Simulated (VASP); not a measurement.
# PrBOs4 (P4/mmm) in VASP: a series of runs, part 2 of 2

VASP 6.6.1. The steps go on from the part before.

## Step 3: Relaxation of cell and atoms, PBE

This run uses another cell than the first one, of 19.37 Å³/atom.

Input file INCAR:

```
SYSTEM = PrBOs4
  ALGO = Normal
  EDIFF = 1E-7
  EDIFFG = -0.04
  ENCUT = 600
  GGA = PE
  GGA_COMPAT = .False.
  IBRION = 2
  ISIF = 3
  ISMEAR = 0
  LASPH = .True.
  LCHARG = .False.
  LMAXMIX = 6
  LREAL = .False.
  LWAVE = .False.
  NELM = 200
  NELMIN = 4
  NSW = 90
  PREC = Accurate
  SIGMA = 0.1
```

Input file KPOINTS:

```
k-points
0
Gamma
  4 4 4
  0 0 0
```

Input file POSCAR:

```
PrBOs4
1.0
    4.3343079600      0.0000000000      0.0000000000
    0.0000000000      4.3343079600      0.0000000000
    0.0000000000      0.0000000000      6.1852756700
Pr B Os
1 1 4
Direct
    0.5000000000      0.5000000000      0.5000000000
    0.0000000000      0.0000000000      0.0000000000
    0.5000000000      0.0000000000      0.7628759100
    0.0000000000      0.5000000000      0.2371240900
    0.5000000000      0.0000000000      0.2371240900
    0.0000000000      0.5000000000      0.7628759100
```

Potentials or basis: VASP PAW PBE potentials, release 64 (Pr_3, B, Os), 4f in core.

Started as:

```
> cat potpaw_PBE.64/Pr_3/POTCAR potpaw_PBE.64/B/POTCAR potpaw_PBE.64/Os/POTCAR > POTCAR
> mpirun -np 1 vasp_std > vasp.out
```

OUTCAR:

```text
SYSTEM = PrBOs4
   EDIFF = 1E-7
   EDIFFG = -0.04
   ENCUT = 600
   GGA = PE
   IBRION = 2
   ISIF = 3
   ISMEAR = 0
   LASPH = .True.
   LREAL = .False.
   NELM = 200
   NELMIN = 4
   NSW = 90
   PREC = Accurate

 ion  position               nearest neighbor table
   1  0.500  0.500  0.500-   3 2.71   4 2.71   5 2.71   6 2.71   3 2.71   5 2.71   4 2.71   6 2.71

   2  0.000  0.000  0.000-   3 2.62   4 2.62   5 2.62   6 2.62   4 2.62   6 2.62   3 2.62   5 2.62

   3  0.500  0.000  0.763-   2 2.62   2 2.62   1 2.71   1 2.71   5 2.93   6 3.06   6 3.06   6 3.06
                             6 3.06   5 3.25
   4  0.000  0.500  0.237-   2 2.62   2 2.62   1 2.71   1 2.71   6 2.93   5 3.06   5 3.06   5 3.06
                             5 3.06   6 3.25
   5  0.500  0.000  0.237-   2 2.62   2 2.62   1 2.71   1 2.71   3 2.93   4 3.06   4 3.06   4 3.06
                             4 3.06   3 3.25
   6  0.000  0.500  0.763-   2 2.62   2 2.62   1 2.71   1 2.71   4 2.93   3 3.06   3 3.06   3 3.06
                             3 3.06   4 3.25

  LATTYP: Found a simple tetragonal cell.
 ALAT       =     4.3343079600
 C/A-ratio  =     1.4270503451

  Lattice vectors:

 A1 = (   4.3343079600,   0.0000000000,   0.0000000000)
 A2 = (   0.0000000000,   4.3343079600,   0.0000000000)
 A3 = (   0.0000000000,   0.0000000000,   6.1852756700)
[... 181 lines left out ...]

  FORCE on cell =-STRESS in cart. coord.  units (eV):
  Direction    XX          YY          ZZ          XY          YZ          ZX
  --------------------------------------------------------------------------------------
  -------------------------------------------------------------------------------------
  Total      -12.5465414    -12.5465414    -10.7058897      0.0000000      0.0000000      0.0000000
  in kB     -172.9959815   -172.9959815   -147.6164494      0.0000000      0.0000000      0.0000000
  external PRESSURE =    -164.5361374 kB  Pullay stress =       0.0000000 kB
[... 101 lines left out ...]
  FREE ENERGIE OF THE ION-ELECTRON SYSTEM (eV)
  ---------------------------------------------------
  free  energy   TOTEN  =       -47.5452400442 eV

  energy  without entropy=      -47.5075014232  energy(sigma->0) =      -47.52637073

[... ionic steps 4 to 15 ...]

--------------------------------------- Ionic step       16  -------------------------------------------

 number of electron      45.9999998 magnetization

------------------------ aborting loop because EDIFF is reached ----------------------------------------
[... 75 lines left out ...]
--------------------------------------- Ionic step       18  -------------------------------------------

 number of electron      45.9999997 magnetization

 Free energy of the ion-electron system (eV)
  ---------------------------------------------------
  ext. energy  EPLUGINS =         0.00000000
  ---------------------------------------------------
  free energy    TOTEN  =       -53.22496631 eV

  energy without entropy =      -53.20705016  energy(sigma->0) =      -53.21600824

 E-fermi :   5.9033     XC(G=0): -11.8228

 val. band max:        5.8887284859   @ k =   0.2500   0.0000   0.2500
 cond. band min:       5.9458456599   @ k =   0.2500   0.2500   0.5000
 fundamental gap:      0.0571171740
 Fermi energy:         5.9033150719

 k-point     1 :       0.0000    0.0000    0.0000
  band No.  band energies     occupation
      1     -29.8562      2.00000
      2     -11.8619      2.00000
      3     -11.6550      2.00000
      4     -11.6550      2.00000
      5      -5.0900      2.00000
      6      -2.1182      2.00000
[... 562 lines left out ...]
  FREE ENERGIE OF THE ION-ELECTRON SYSTEM (eV)
  ---------------------------------------------------
  free  energy   TOTEN  =       -53.2249663123 eV

  energy  without entropy=      -53.2070501634  energy(sigma->0) =      -53.21600824

 reached required accuracy - stopping structural energy minimisation
```

OSZICAR:

```text
N       E                     dE             d eps       ncg     rms          rms(c)
DAV:   1     0.376428961821E+03    0.37643E+03   -0.23147E+04   972   0.178E+03
DAV:   2    -0.147199403422E+01   -0.37790E+03   -0.36819E+03   978   0.522E+02
DAV:   3    -0.466707581624E+02   -0.45199E+02   -0.42578E+02  1816   0.118E+02
DAV:   4    -0.502888696029E+02   -0.36181E+01   -0.33802E+01  1423   0.272E+01
[... 220 lines left out ...]
DAV:   4    -0.532249680918E+02    0.35702E-05   -0.56845E-05  1535   0.387E-02    0.947E-03
DAV:   5    -0.532249676720E+02    0.41988E-06   -0.47165E-06  1332   0.977E-03    0.697E-03
DAV:   6    -0.532249671288E+02    0.54317E-06   -0.17475E-06  1544   0.633E-03    0.469E-03
DAV:   7    -0.532249663860E+02    0.74276E-06   -0.78972E-07  1044   0.539E-03    0.849E-04
DAV:   8    -0.532249663123E+02    0.73669E-07   -0.11690E-07   535   0.213E-03
  18 F= -.53224966E+02 E0= -.53216008E+02  d E =-.949431E-03
```

CONTCAR:

```text
PrBOs4
   1.00000000000000
     3.7126941553643666    0.0000000000000000    0.0000000000000000
     0.0000000000000000    3.7126941553643666    0.0000000000000000
     0.0000000000000000    0.0000000000000000    7.7861803481784362
  Pr              B               Os
     1     1     4
Direct
     0.5000000000000000    0.5000000000000000    0.5000000000000000
     0.0000000000000000    0.0000000000000000    0.0000000000000000
     0.5000000000000000    0.0000000000000000    0.8341786642766422
     0.0000000000000000    0.5000000000000000    0.1658213357233577
     0.5000000000000000    0.0000000000000000    0.1658213357233577
     0.0000000000000000    0.5000000000000000    0.8341786642766422

  0.00000000E+00  0.00000000E+00  0.00000000E+00
  0.00000000E+00  0.00000000E+00  0.00000000E+00
  0.00000000E+00  0.00000000E+00  0.00000000E+00
  0.00000000E+00  0.00000000E+00  0.00000000E+00
  0.00000000E+00  0.00000000E+00  0.00000000E+00
  0.00000000E+00  0.00000000E+00  0.00000000E+00
```

Run time: 13 min. Hardware: 1 thread of Intel Xeon Platinum 8488C (Sapphire Rapids), shared host; peak memory 0.29 GiB.

What came out:

* Free energy: -53.2250 eV
* Relaxed volume: 17.89 Å³/atom
* Relaxed cell: a = 3.713 Å, b = 3.713 Å, c = 7.786 Å, α = 90.00°, β = 90.00°, γ = 90.00°
* Space group after relaxing (to 0.1 Å): P4/mmm (No. 123)
* Energy gained by relaxing: 1358.2 meV/atom
* Ionic steps: 18
* Pressure after relaxing: 0.0 GPa
* Largest force after relaxing: 0.017 eV/Å

Forces on the atoms (eV/Å):
```
Pr   0.000  0.000  0.000
B    0.000  0.000  0.000
Os   0.000  0.000  0.017
Os   0.000  0.000 -0.017
Os   0.000  0.000 -0.017
Os   0.000  0.000  0.017
```

Stress tensor (GPa, compression positive):
```
 0.04  0.00  0.00
 0.00  0.04  0.00
 0.00  0.00 -0.06
```

The path:
```csv
step,energy change (eV),largest force (eV/Å),pressure (GPa),volume (Å³)
1,0.0000,3.6530,-16.45,116.20
2,-1.5591,2.1981,49.97,85.85
3,-2.4694,4.1347,14.28,95.16
4,-4.1494,1.4185,30.98,93.74
5,-4.1714,0.5861,28.32,93.88
6,-5.9163,1.5919,12.91,101.68
7,-6.5249,3.1385,2.62,111.21
8,-7.3428,0.0283,-7.43,113.08
9,-7.4301,0.5335,-9.79,113.67
10,-7.4635,1.1902,-13.30,114.80
11,-8.0637,0.7344,-2.74,107.47
12,-8.0869,0.6939,0.17,105.99
13,-8.1153,0.4873,0.26,106.25
14,-8.1419,0.0026,0.63,106.80
15,-8.1478,0.0454,-0.32,107.39
16,-8.1481,0.0595,-0.59,107.57
17,-8.1489,0.0012,0.26,107.22
18,-8.1491,0.0169,0.00,107.33
```

Final structure:
```
Pr B Os
1.0
     3.71269    0.00000    0.00000
     0.00000    3.71269    0.00000
     0.00000    0.00000    7.78618
Pr B Os
1 1 4
Direct
  0.50000 0.50000 0.50000
  0.00000 0.00000 0.00000
  0.50000 0.00000 0.83418
  0.00000 0.50000 0.16582
  0.50000 0.00000 0.16582
  0.00000 0.50000 0.83418
```

Levels at points of the mesh, in eV from the Fermi level:
```
           k point  band 19  band 20  band 21  band 22  band 23  band 24  band 25  band 26  band 27
(0.00, 0.00, 0.00)    -0.99    -0.75     0.64     0.98     0.98     1.19     1.44     1.80     2.02
(0.50, 0.00, 0.00)    -2.09    -2.04    -1.02    -0.88    -0.85    -0.66    -0.64    -0.42    -0.19
(0.50, 0.50, 0.00)    -1.27    -1.27    -0.95    -0.67    -0.67    -0.36     0.14     1.44     1.63
(0.00, 0.00, 0.50)    -1.22    -0.95    -0.46     1.11     1.11     1.20     1.79     1.99     1.99
(0.50, 0.00, 0.50)    -2.11    -2.05    -1.79    -1.03    -1.02    -0.75    -0.43    -0.41    -0.28
(0.50, 0.50, 0.50)    -0.77    -0.77    -0.36     0.18     0.41     0.49     0.49     1.43     1.56
```

Caveat: the k points lie up to 0.42 Å⁻¹ apart in the final cell; the highest band isn't always empty, so the run may have too few bands; a cell axis changed by over 15 % at a fixed basis, so the end point is rough; spin-orbit coupling is left out, which moves the levels of the heavy elements; the 4f electrons are frozen in the core, so they carry no moment and show no levels.

## Step 4: Single point, PBE, collinear spin

Input file INCAR:

```
  PREC = Accurate
  ENCUT = 600
  EDIFF = 1E-6
  ISMEAR = 0
  SIGMA = 0.1
  LREAL = False
  LASPH = True
  NELM = 200
  ALGO = Normal
  ISIF = 2
  LWAVE = False
  LCHARG = False
  ISPIN = 2
  MAGMOM = 0 0 1 1 1 1
  LORBIT = 11
  LMAXMIX = 6
  GGA = PE
  NBANDS = 36
  GGA_COMPAT = False
```

Input file KPOINTS:

```
regular mesh
0
Gamma
  4 4 2
```

Input file POSCAR:

```
PrBOs4
1.0
    3.7506220961      0.0000000000      0.0000000000
    0.0000000000      3.7506220961      0.0000000000
    0.0000000000      0.0000000000      7.6414316629
Pr B Os
1 1 4
Direct
    0.5000000000      0.5000000000      0.5000000000
    0.0000000000      0.0000000000      0.0000000000
    0.5000000000      0.0000000000      0.8356895493
    0.0000000000      0.5000000000      0.1643104507
    0.5000000000      0.0000000000      0.1643104507
    0.0000000000      0.5000000000      0.8356895493
```

Started as:

```
> cat potpaw_PBE.64/Pr_3/POTCAR potpaw_PBE.64/B/POTCAR potpaw_PBE.64/Os/POTCAR > POTCAR
> mpirun -np 1 vasp_std > vasp.out
```

It took 1.7 min on 1 thread of Intel Xeon Platinum 8488C (Sapphire Rapids), shared host; peak memory 0.33 GiB.

The run converged. Its results:

```yaml
Free_energy: -53.2317 eV
Pressure: 0.3 GPa
Largest_force: 0.270 eV/Å
Band_gap_on_the_k_mesh: zero (filled and empty bands overlap)
Net_moment: 0.00 μB per cell
Valence_electrons_inside_the_program's_atomic_spheres: Pr 8.78; B 1.89; Os 7.33
```

Forces on the atoms (eV/Å):
```
Pr   0.000  0.000  0.000
B    0.000  0.000  0.000
Os   0.000  0.000 -0.270
Os   0.000  0.000  0.270
Os   0.000  0.000  0.270
Os   0.000  0.000 -0.270
```

Stress tensor (GPa, compression positive):
```
-0.93  0.00  0.00
 0.00 -0.93  0.00
 0.00  0.00  2.71
```

Levels at points of the mesh, in eV from the Fermi level:
Spin up:
| k point | band 20 | band 21 | band 22 | band 23 | band 24 | band 25 | band 26 | band 27 |
| --- | --- | --- | --- | --- | --- | --- | --- | --- |
| (0.00, 0.00, 0.00) | -0.58 | 0.62 | 1.02 | 1.02 | 1.33 | 1.54 | 1.67 | 1.96 |
| (0.50, 0.00, 0.00) | -2.00 | -0.99 | -0.88 | -0.65 | -0.54 | -0.46 | -0.34 | 0.00 |
| (0.50, 0.50, 0.00) | -1.25 | -1.00 | -0.64 | -0.58 | -0.58 | -0.11 | 1.37 | 1.48 |
| (0.00, 0.00, 0.50) | -1.03 | -0.30 | 1.18 | 1.18 | 1.42 | 1.65 | 1.83 | 1.83 |
| (0.50, 0.00, 0.50) | -1.96 | -1.71 | -1.08 | -1.01 | -0.60 | -0.36 | -0.30 | -0.10 |
| (0.50, 0.50, 0.50) | -0.72 | -0.64 | -0.07 | 0.44 | 0.57 | 0.57 | 0.80 | 0.80 |
Spin down:
```
           k point  band 21  band 22  band 23  band 24  band 25  band 26
(0.00, 0.00, 0.00)     0.62     1.02     1.02     1.33     1.54     1.67
(0.50, 0.00, 0.00)    -0.99    -0.88    -0.65    -0.54    -0.46    -0.34
(0.50, 0.50, 0.00)    -1.00    -0.64    -0.58    -0.58    -0.11     1.37
(0.00, 0.00, 0.50)    -0.30     1.18     1.18     1.42     1.65     1.83
(0.50, 0.00, 0.50)    -1.71    -1.08    -1.01    -0.60    -0.36    -0.30
(0.50, 0.50, 0.50)    -0.64    -0.07     0.44     0.57     0.57     0.80
```

Caveat: the k points lie up to 0.42 Å⁻¹ apart, too coarse for converged energies and pressures of a metal; the magnetic or orbital state may not be the lowest; the moments typed at the start vanished in this run; spin-orbit coupling is left out, which moves the levels of the heavy elements; the 4f electrons are frozen in the core, so they carry no moment and show no levels.

## Step 5: The runs side by side

```csv
task,spin,cell,k mesh,gap on the mesh (eV),pressure (GPa),largest force (eV/Å)
single point,off,"a = 3.751, b = 3.751, c = 7.641 Å, 6 atoms, atomic positions A",6 × 6 × 2,none,0.5,0.04
relaxation of cell and atoms,off,"relaxed from a = 4.334, b = 4.334, c = 6.185 Å, 6 atoms, atomic positions B",4 × 4 × 4,-,0.0,0.02
single point,collinear,"a = 3.751, b = 3.751, c = 7.641 Å, 6 atoms, atomic positions A",4 × 4 × 2,none,0.3,0.27
```

Alike in all rows: level PBE; potentials or basis VASP PAW PBE potentials, release 64 (Pr_3, B, Os), 4f in core; cutoff (eV) 600; smearing gaussian 0.1 eV.

Caveats: all runs use coarse meshes; spin-orbit coupling is left out, which moves the levels of the heavy elements; the 4f electrons are frozen in the core, so they carry no moment and show no levels; the highest band isn't always empty, so the run may have too few bands (at least some runs); a cell axis changed by over 15 % at a fixed basis, so the end point is rough (at least some runs); the magnetic or orbital state may not be the lowest (at least some runs); the moments typed at the start vanished in this run (at least some runs).

Total energies depend on the potentials used, so only differences within one code and one set of settings carry meaning.

The gap in the log of VASP goes by the Fermi energy; the results here count the filled bands.

Follow-up:

There is a warning in the output of one of the VASP runs behind these results (PrBOs4, PBE, 4×4×4 mesh):

```
Your highest band is occupied at some k-points! Unless you are
performing a calculation for an insulator or semiconductor, without
unoccupied bands, you have included TOO FEW BANDS!! Please increase
the parameter NBANDS in file INCAR to ensure that the highest band
is unoccupied at all k-points. It is always recommended to include
a few unoccupied bands to accelerate the convergence of
molecular-dynamics runs (even for insulators or semiconductors),
since the presence of unoccupied bands improves wavefunction
prediction and helps to suppress 'band-crossings'.
```

With 27 bands the highest one wasn't always empty. A run without an empty band can't tell whether further states should be occupied, and if they should, its results are off.

The run was repeated with this line in the INCAR, all else as before:

```
NBANDS = 38
```

The warning no longer appears.

|  | first run | second run |
| --- | --- | --- |
| energy per atom, σ → 0 (eV) | -8.8693 | -8.8693 |
| relaxed volume per atom (Å³) | 17.89 | 17.87 |
| relaxed length of the first cell vector (Å) | 3.713 | 3.711 |
| relaxed length of the third cell vector (Å) | 7.786 | 7.789 |

Here the values hardly move, which could only be known by checking.

Both runs used VASP 6.6.1, the later one in a build with local bug fixes. The second took 13 min on one core of an Intel Xeon 6975P-C, on a shared host.
